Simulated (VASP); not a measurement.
Here is a VASP 6.6.1 calculation.

INCAR

```
  ALGO = Normal
  EDIFF = 1E-8
  ENCUT = 520
  ISIF = 2
  ISMEAR = 0
  LASPH = True
  LCALCEPS = True
  LCHARG = False
  LMIXTAU = True
  LREAL = False
  LWAVE = False
  METAGGA = R2SCAN
  NELM = 60
  PREC = Accurate
  SIGMA = 0.01
```

KPOINTS

```
k-points
0
Gamma
  6 6 2
```

Contents of POSCAR:

```
Al2GaP3
1.0
    3.8683053872      0.0000000000      0.0000000000
   -1.9341526936      3.3500507349      0.0000000000
    0.0000000000      0.0000000000      9.4738387529
Al Ga P
2 1 3
Direct
    0.0000000000      0.0000000000      0.0001897726
    0.6666666667      0.3333333333      0.6661207214
    0.3333333333      0.6666666667      0.3335090937
    0.6666666667      0.3333333333      0.9167540548
    0.3333333333      0.6666666667      0.5832435781
    0.0000000000      0.0000000000      0.2501827795
```

Potentials or basis: VASP PAW PBE potentials, release 64 (Al, Ga_d, P).

Command:

```sh
$ cat potpaw_PBE.64/Al/POTCAR potpaw_PBE.64/Ga_d/POTCAR potpaw_PBE.64/P/POTCAR > POTCAR
$ mpirun -np 1 vasp_std > vasp.out
```

(1) Predict the electronic dielectric tensor (diagonal).

(2) What does it give for the Born charges (mean of the diagonal)?

(3) What does it give for the band gap on the k mesh?

Results:

(1) 7.83, 7.83, 7.80.

(2) Al +2.23, +2.24; Ga +2.17; P -2.30, -2.20, -2.15 e.

(3) 1.88 eV (least direct gap 2.52 eV).

Run time: the VASP run behind this (6 atoms in its input) needed 2 h of wall time on one MPI rank of virtual AMD Turin. The host was shared with other jobs, which can slow a run.

Refining the calculation:

There is a warning in the output of the VASP run above:

```
One or more components of EFIELD_PEAD are too large for comfort. In
all probability, you are too near to the onset of Zener tunneling.
Possible SOLUTIONS:
) Choose a smaller electric field.
) Use a less dense grid of k-points.
```

The finite field is too strong for this gap and k mesh. Near the onset of Zener tunnelling the polarised state is no longer stable, and the response needn't be linear. A weaker field also needs a tight EDIFF, as the signal shrinks with it.

The run was repeated with this line in the INCAR, and nothing else changed:

```
EFIELD_PEAD = 0.002 0.002 0.002
```

The warning no longer appears.

|  | first run | second run |
| --- | --- | --- |
| electronic dielectric constant, mean of the diagonal | 7.82 | 7.88 |
| largest Born charge in size, mean of the diagonal (e) | 2.30 | 2.37 |

With the change the largest Born charge rises by 0.07 e. The weaker field's signal is nearer the noise of the electronic convergence, so the difference is a guide to the uncertainty rather than a correction.

Both runs used VASP 6.6.1, the later one in a build with local bug fixes that don't change this comparison. The second took 18 min on one core of an Intel Xeon 6975P-C, on a shared host.
